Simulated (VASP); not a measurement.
Here is a VASP 6.6.1 calculation.

File INCAR:

```
SYSTEM = Ba5Na4Al2O10
PREC = Accurate
ENCUT = 970
EDIFF = 1E-6
ISMEAR = -1
SIGMA = 0.2111
LREAL = Auto
LASPH = .TRUE.
NELM = 120
ALGO = Normal
ISIF = 2
LWAVE = .FALSE.
LCHARG = .TRUE.
GGA = PE
LELF = .TRUE.
LVHAR = .TRUE.
NBANDS = 92
ISYM = 0
GGA_COMPAT = .FALSE.
```

Contents of KPOINTS:

```
regular mesh
0
G
  1 1 1
  0 0 0
```

Contents of POSCAR:

```
Ba5Na4Al2O10
1.0
    6.9327090000     -0.0765500000      0.0671430000
   -0.0765500000      7.2143380000     -0.0554530000
    0.0671430000     -0.0554530000      6.7389310000
Ba O Al Na
5 10 2 4
Direct
    0.6861590798      0.9678258067      0.1124739317
    0.3945941395      0.6839141110      0.8478960320
    1.0019399898      0.7659631883      0.7509211327
    0.4300379964      0.1258524415      0.6739156187
    0.9512414387      0.2381432482      0.5998656988
    1.1568830623      0.1632650353      0.2779786492
    0.7349409509      0.4903179208      0.8313613034
    0.1643109087      0.5037036804      0.5683660439
    0.4883044606      0.6082947094      0.2180753209
    0.2690277949      0.8365004723      0.5325603018
    0.7193283740     -0.0718718840      0.7058653106
    0.6597152148      0.1915272125      0.3313048464
    0.3550846864      0.9635085523      0.0614327389
    0.0585057011      0.7255941724      0.1625520614
    0.0216403798      1.0980558535      0.9201215284
    0.0986978740     -0.0132729933      0.1413596758
    0.2724613169      0.6712420594      0.3502458351
    0.7229748796      0.4296784819      0.1864294587
   -0.0052867983      0.3874580267      1.0442152741
    0.3774155974      0.3410824385      0.2701897718
    0.7125741500      0.6747799845      0.4827932217
```

Potentials or basis: VASP PAW PBE potentials, release 64 (Ba_sv, O, Al, Na_sv).

Launch:

```console
$ cat potpaw_PBE.64/Ba_sv/POTCAR potpaw_PBE.64/O/POTCAR potpaw_PBE.64/Al/POTCAR potpaw_PBE.64/Na_sv/POTCAR > POTCAR
$ mpirun -np 1 vasp_gam > vasp.out
```

**Question.** Predict the largest force.

**Answer.** 4.986 eV/Å.

**Question.** What does it give for the pressure?

**Answer.** 12.7 GPa.

Forces in eV/Å, atoms in the order of the input:
```
Ba   0.201 -1.941 -0.535
Ba   3.831 -2.334  0.429
Ba  -3.241  0.011  1.373
Ba   0.441  0.974 -0.474
Ba  -1.741 -0.756 -0.542
O   -1.951  2.702  3.708
O    0.134 -0.258 -0.211
O    1.885  0.272 -2.262
O   -1.138  0.776  1.569
O    1.177  1.975 -0.603
O   -1.931 -0.116 -1.072
O   -0.295  1.631  2.456
O   -0.596 -0.482 -1.478
O    0.550  0.020  1.094
O   -0.224 -0.410  0.521
Al   3.684 -1.721 -2.785
Al  -1.439  0.302  0.077
Na  -0.341  1.014 -1.058
Na   1.102 -0.330 -0.394
Na   0.611 -1.320  0.067
Na  -0.719 -0.010  0.118
```

Caveat: the k points lie up to 0.93 Å⁻¹ apart; the atoms stand as in a frame of molecular dynamics.

A second look at the settings:

A setting needs another look in the VASP run above. LREAL = Auto evaluates the projectors on a real-space grid. That approximation is meant to save time in large cells, and LREAL = .FALSE. avoids its error.

So the calculation was run again with this line in the INCAR, all else as before:

```
LREAL = .FALSE.
```

|  | first run | second run |
| --- | --- | --- |
| pressure (GPa) | 12.70 | 12.83 |
| largest force on an atom (eV/Å) | 4.986 | 4.994 |

Here the values hardly move, which could only be known by checking.

Both runs used VASP 6.6.1, the later one in a build with local bug fixes that don't change this comparison. The second took 149 s on one core of an Intel Xeon 6975P-C, on a shared host.
